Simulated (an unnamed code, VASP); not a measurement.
# SnTeSe in two plane-wave programs, part 2 of 2

Wanted: the spread between two codes on one cell, functional and k mesh. The cell is taken from a series of runs on this material, whose earlier steps may have relaxed, scaled, displaced or heated it; both programs get it as it stands.

VASP 6.6.1 and the unnamed code.

So far: Starting point; VASP: zone-centre phonons, PBE.

## 3. The unnamed code: zone-centre phonons, PBE

Level of this step: the unnamed code beside VASP: Kohn-Sham DFT, plane waves, PBE (unnamed code).

The unnamed code runs on its PAW soft_1 files.

The same cell, functional, mesh and smearing now go to the unnamed code, which takes its cutoff from its data sets.

File input.yaml:

```yaml
crystal:
  lattice:
    - [3.9926122787, 0.0, 0.0]
    - [-1.9963061393, 3.526857734, 0.0]
    - [0.0, 0.0, 30.0]
  atoms:
    - { symbol: Sn, position: [-0.0013387171, -0.0026774342, 0.3351623644] }
    - { symbol: Se, position: [0.3326703762, 0.6653407525, 0.3868838517] }
    - { symbol: Te, position: [0.6686683409, 0.3373366817, 0.2746204504] }
  periodic: [true, true, false]
kpoints:
  mp_grid: { grid: [12, 12, 1] }
hamiltonian:
  xc: pbe
  pseudopotentials: { kind: paw, paw: { folder: soft_1 } }
scf:
  occupations: { method: methfessel_paxton, width: 0.2 }
output:
  eigenvalues: true
phonons:
  method: dfpt
```

Run with:

```sh
> dft run input.yaml --threads 8 --pin off --max-ram 16384MiB --backend cpu --events-out ev --progress --plain --runs-dir out
```

Numbers of over 12 decimals in the logs are rounded to 6 here.

The program printed:

```text
zone centre: on kpoints.mp_grid the ground state, and the responses unless they are solved on pairs of k-points, stand on 43 of the mesh's 144 k-points, reduced under 2 symmetry operations, with k and −k counted as one. Each operation leaves every solved displacement unchanged or reverses it
Engine: dft, x86_64-unknown-linux-gnu
Pseudopotentials: kind: paw
Pseudopotential: Sn, paw, valence charge 14, recommended cutoff 420 eV (normal), soft_1/Sn.paw
Pseudopotential: Se, paw, valence charge 16, recommended cutoff 420 eV (normal), soft_1/Se.paw
Pseudopotential: Te, paw, valence charge 16, recommended cutoff 420 eV (normal), soft_1/Te.paw
Functional definition: PBE
  parameter kappa = 0.804
  parameter beta = 0.066725
  exchange = pbe_x(kappa = kappa, mu = beta*pi^2/3)
  correlation = pbe_c(beta = beta)
Crystal: 3 atoms, lattice volume = 422.441 Å³
Basis set: ecut = 420 eV, 8273 PW (Γ), exchange–correlation on 60×60×432 points (8 copies of the dense FFT grid, shifted against one another)
Bands: 28, of which v1, the nominal top of the filled ones, is band 23 counted from 1 (22 counted from 0)
Symmetry: 2 space group operations
k-points: 43 of 144 (time reversal used)
Non-local potential: Sn, projectors of the file, l = 0: 2, l = 1: 2, l = 2: 2, l = 3: 1
Non-local potential: Se, projectors of the file, l = 0: 2, l = 1: 2, l = 2: 3, l = 3: 1
Non-local potential: Te, projectors of the file, l = 0: 2, l = 1: 2, l = 2: 2, l = 3: 1
PAW form: soft (Blöchl's): semilocal exchange-correlation on the pseudo side does not see the compensation charge
PAW one-centre angular grid: Sn, 590 points (default); XC on 64 Gauss nodes
PAW one-centre angular grid: Se, 590 points (default); XC on 64 Gauss nodes
PAW one-centre angular grid: Te, 590 points (default); XC on 64 Gauss nodes
Initial density: superposition of atomic densities (neutral atoms: chi_scale 0, normalization atom)
Initial wavefunctions: pseudopotential atomic-orbital guess
Functional: x = pbe(κ = 0.804, μ = 0.219515), c = pbe(β = 0.066725)
iter 1 solved again at ethr=1.96e-3 eV; its pass at ethr=3.10e-3 eV (dr2=9.03e-1 eV) is discarded
SCF iter   1: F=—  HF=-18474.146794 eV  |F-HF|=—  |Δ(HF+E_count)|=         —  Δρ=1.11e-2  dr2=9.14e-1  ethr=1.96e-3  ⟨swp⟩=1.1  Hψ=9518  notcnv=0
preconditioner: auto → LDOS  [metal: Δε(μ)=0.094 eV  Ē_g=8.942 eV  σ=0.200 eV  W_gap=0.38  n_scr=48 (ndim 8)  ℏωp=7.2 eV  f_vac=0.755  D(μ)=0.87/eV (n_scr^D=4)  β→1.0]
SCF iter   2: F=—  HF=-18474.098191 eV  |F-HF|=—  |Δ(HF+E_count)|=   4.86e-2  S|Δr|=    0.00e0  Δρ=7.32e-3  dr2=1.09e0  ethr=1.96e-3  ⟨swp⟩=4.1  Hψ=2995  notcnv=0  defer=9
SCF iter   3: F=—  HF=-18473.954145 eV  |F-HF|=—  |Δ(HF+E_count)|=   1.44e-1  S|Δr|=    0.00e0  Δρ=1.44e-3  dr2=4.43e-2  ethr=1.96e-3  ⟨swp⟩=3.1  Hψ=2134  notcnv=0  defer=12
SCF iter   4: F=—  HF=-18473.951038 eV  |F-HF|=—  |Δ(HF+E_count)|=   3.11e-3  S|Δr|=    0.00e0  Δρ=5.30e-4  dr2=2.83e-3  ethr=9.64e-5  ⟨swp⟩=3.0  Hψ=2080  notcnv=0  defer=12
SCF iter   5: F=—  HF=-18473.950489 eV  |F-HF|=—  |Δ(HF+E_count)|=   5.49e-4  S|Δr|=    0.00e0  Δρ=1.16e-4  dr2=1.05e-4  ethr=6.16e-6  ⟨swp⟩=2.9  Hψ=1939  notcnv=0  defer=12
SCF iter   6: F=—  HF=-18473.950545 eV  |F-HF|=—  |Δ(HF+E_count)|=   5.52e-5  S|Δr|=    0.00e0  Δρ=3.72e-5  dr2=1.30e-5  ethr=2.28e-7  ⟨swp⟩=3.7  Hψ=2491  notcnv=0  defer=12
SCF iter   7: F=—  HF=-18473.950549 eV  |F-HF|=—  |Δ(HF+E_count)|=   4.16e-6  S|Δr|=    0.00e0  Δρ=1.13e-5  dr2=5.75e-7  ethr=2.83e-8  ⟨swp⟩=3.3  Hψ=2171  notcnv=0  defer=12
SCF iter   8: F=—  HF=-18473.950596 eV  |F-HF|=—  |Δ(HF+E_count)|=   4.73e-5  S|Δr|=    0.00e0  Δρ=3.14e-6  dr2=5.87e-8  ethr=1.25e-9  ⟨swp⟩=3.3  Hψ=2380  notcnv=0  defer=12
SCF iter   9: F=—  HF=-18473.950596 eV  |F-HF|=—  |Δ(HF+E_count)|=   1.59e-8  S|Δr|=    0.00e0  Δρ=9.67e-7  dr2=2.83e-9  ethr=1.28e-10  ⟨swp⟩=3.2  Hψ=2410  notcnv=0  defer=12
SCF iter  10: F=—  HF=-18473.950596 eV  |F-HF|=—  |Δ(HF+E_count)|=   3.94e-8  S|Δr|=    0.00e0  Δρ=2.44e-7  dr2=1.56e-10  ethr=6.15e-12  ⟨swp⟩=3.3  Hψ=2530  notcnv=0  defer=12
SCF iter  11: F=—  HF=-18473.950596 eV  |F-HF|=—  |Δ(HF+E_count)|=   6.09e-9  S|Δr|=    0.00e0  Δρ=4.78e-8  dr2=1.07e-11  ethr=1.00e-12  ⟨swp⟩=2.9  Hψ=2081  notcnv=0  defer=12
SCF iter  12: F=-18473.950596 eV  HF=-18473.950596 eV  |F-HF|=3.27e-11  |Δ(HF+E_count)|=  4.73e-10  S|Δr|=    0.00e0  Δρ=1.25e-8  dr2=6.38e-13  ethr=1.00e-12  ⟨swp⟩=15.8  Hψ=7993  notcnv=0
SCF 1 converged in 12 iterations: F = -18473.950596 eV  dr2 = 6.38e-13
  greatest PAW one-centre occupation: 1.000 electrons in one spin orbital (limit 2), on the Se atom at site 1 (counted from 0), in its partial waves of l = 2
DFPT response loops at Γ: preconditioner auto → none (partly filled bands, converged f_vac=0.759); β = 0.50; Broyden in place of MSR1
SCF converged after 12 iterations
Stability not checked: this state was not tested for a lower state beside it, because cold or Methfessel-Paxton smearing, or corrected tetrahedra, fill the levels in a way that the test cannot read (fill_not_monotonic; see scf.lower_state_search)
Free energy (F): -18473.950596 eV
Harris-Foulkes:  -18473.950596 eV  (|F-HF|=3.27e-11)
Internal energy: -18473.950071 eV  (E = F + TS)
E sigma→0 (E₀):  -18473.950465 eV
Entropy (-TS):   -0.000525 eV (-0.175 meV/atom)
Fermi energy:    -5.311691 eV
Step filling:    the computed levels leave a gap of 0.0014 eV = 0.0 smearing widths at the electron count; against every level under it full and every level over it empty, smearing changes F+E_penalty+E_count by -0.876 meV and its σ→0 estimate by -0.745 meV
--- Per-component energies (eV) ---
  E_band       = -1375.439188
  E_kinetic    = 448.821876
  E_local      = -84150.964569  (includes V_loc(G=0)·N_el)
  E_nonlocal   = -143.406620
  E_hartree    = 41825.235591
  E_xc         = -331.428997
  E_vxc        = -269.932962  (∫ρ·V_xc dr)
  E_paw        = -11172.499690  (= ΣΔE_a)
  E_vpaw       = -910.428122  (= ΣTr[D̂ρ^β])
  E_aug_tail   = 0.000029  (compensation charges beyond the density's cutoff)
  E_ewald      = 35050.292309
  E_smearing   = -0.000525  (= −TS)
  E_closure    = 0.000000  (closes the sum)
  Σ components = -18473.950596   (vs F -18473.950596, Δ=0.00e0)
--- Band table (eV; the first three rows and the last of 43) ---
  k-point 0: bands = [... 19 lower, -6.5038, -6.4496, -5.3757, -5.2180, -4.7025, -2.6970, -1.8198 (-1.8198°), -1.7161, ... 1 higher]
  k-point 1: bands = [... 19 lower, -6.7580, -6.5729, -5.8548, -5.2515, -4.3222, -2.3114, -1.8819 (-1.8819°), -1.5716, ... 1 higher]
  k-point 2: bands = [... 19 lower, -6.8683, -6.8659, -6.5139, -5.3542, -4.0253, -2.2927, -1.2284 (-1.2284°), -1.1898, ... 1 higher]
  k-point 42: bands = [... 19 lower, -8.8147, -7.9691, -6.8519, -6.1737, -4.3648, -1.5724, -0.7663, -0.3819, ... 1 higher]
  ° read free of the cell's end (the report's vacuum.weakly_bound_levels)
--- Phonons (Γ-DFPT): 9 representative perturbations + reference, on 43 of 144 k-points (Σ response iterations 33) ---
  k mesh reduced under 2 symmetry operations, with k and −k counted as one. Each operation leaves every solved displacement unchanged or reverses it
  ASR residual: 1.408e-4 → 0.000e0 eV/Å²; symmetrization residual: 3.309e-5 eV/Å²
  ASR residual per site (eV/Å²): 1.41e-4 5.05e-5 4.68e-5
  Γ frequencies (cm⁻¹): 0.00 0.00 0.00 74.46 79.96 109.06 115.07 131.18 205.02
  non-analytic LO–TO correction: not included (Born effective charges unavailable; polar crystals: no LO–TO splitting at Γ)
```

It took 54 s on 8 threads of AMD EPYC 7B13 (Zen 3), shared host; peak memory 2.3 GiB.

## 4. Comparison

Known differences besides the potentials themselves: the unnamed code cuts the interaction across the vacuum, VASP repeats the sheet with a dipole correction (LDIPOL); the data sets hold 46 valence electrons in the unnamed code (on its PAW soft_1 files) and 26 in VASP; the cutoff is 420 eV in the unnamed code and 500 eV in VASP. Total energies have different zeros and are not compared.

Compared:

| quantity | unnamed code | VASP | difference |
| --- | --- | --- | --- |
| frequency 1 of the sorted lists (cm⁻¹) | 0.0 | -42.8 | +42.8 |

That frequency is where the two lists differ most. Here are all the zone-centre modes by rising frequency (cm⁻¹; imaginary ones negative). Three are rigid translations and should lie at zero:

```csv
program,modes
unnamed code,"0.0, 0.0, 0.0, 74.5, 80.0, 109.1, 115.1, 131.2, 205.0"
VASP,"-42.8, -0.7, -0.2, 74.4, 80.0, 109.0, 114.5, 127.5, 199.9"
```

Not compared: the zone-centre modes one by one (VASP has an acoustic mode far from zero). Where the cell holds vacuum, a pressure given here is an average over it and none of the material.

## 5. Outcome

| Property | Result |
| --- | --- |
| difference in frequency 1 of the sorted lists (zone-centre phonons, PBE) | 43 cm⁻¹ |

In words: The difference in frequency 1 of the sorted lists is 43 cm⁻¹ (zone-centre phonons, PBE). The data sets hold unlike numbers of valence electrons (46 in the unnamed code and 26 in VASP), so part of the differences may come from the potentials. What causes the difference of the zone-centre phonons, PBE pair stays open here. How closely two codes agree says nothing of how well the functional describes the real material.

## Going back: the dipole correction in a response run

The run discussed here is shown in an earlier part, not in this one.

The input of VASP's phonon run of SnTeSe at PBE combines linear response (IBRION = 8) with the dipole correction (LDIPOL). VASP doesn't warn of that, but in this version the combination can spoil the modes that move atoms along the normal. The modes show it: a free slab can be moved in any direction at no cost, so three of them must be zero, yet only two lie within 10 cm⁻¹ of zero.

The rerun leaves the dipole correction out. Changes to INCAR:

```diff
-LDIPOL = .TRUE.
-IDIPOL = 3
-DIPOL = 0.5 0.5 0.332
-LVHAR = .TRUE.
-KPAR = 2
+KPAR = 8
```

KPAR shares the k points among the ranks. Before and after:

| run | LDIPOL |
| --- | --- |
| first run | on |
| rerun | off |
| finite displacements | on |

The modes in cm⁻¹, with imaginary ones negative and each column sorted, so that a row need not be the same vibration throughout:

| no. | first run | rerun | finite displacements | unnamed code, unchanged |
| --- | --- | --- | --- | --- |
| 1 | -42.8 | -0.7 | -0.4 | 0.0 |
| 2 | -0.7 | -0.2 | -0.2 | 0.0 |
| 3 | -0.2 | -0.1 | -0.1 | 0.0 |
| 4 | 74.4 | 74.4 | 74.4 | 74.5 |
| 5 | 80.0 | 80.0 | 80.0 | 80.0 |
| 6 | 109.0 | 108.9 | 109.0 | 109.1 |
| 7 | 114.5 | 114.5 | 114.8 | 115.1 |
| 8 | 127.5 | 131.5 | 131.5 | 131.2 |
| 9 | 199.9 | 205.4 | 205.7 | 205.0 |

Finite displacements (IBRION = 6) are an independent check, and do work with the dipole correction. Row by row, the rerun and that check differ by at most 0.4 cm⁻¹. The first run was on 2 MPI ranks of AMD EPYC 9R45 (Zen 5), shared host. The new runs used another build of VASP 6.6.1, on 8 MPI ranks of AMD EPYC (Zen 3) in a virtual machine, shared host.

Row by row, the first run and the rerun differ most at no. 1 (-42.8 against -0.7 cm⁻¹) and no. 9 (199.9 against 205.4 cm⁻¹). Row by row, the rerun and the unnamed code differ by at most 0.7 cm⁻¹. The new values replace the first ones. The other numbers above are still those of the first settings.

[Lines on the potential files, build, host, timing and source positions are cut from VASP's logs without a mark.]

[Logs are printed without paths, hosts, clocks, repeated set-up lines and the standing remarks that a program may print on its own settings, such as how far it seeks lower states.]

[Hosts, paths, dates, database ids (printed as entryN), source tags and the programs' standing remarks are cut or masked in the printed files.]

[VASP runs that did not converge can be left out without a line of their own.]
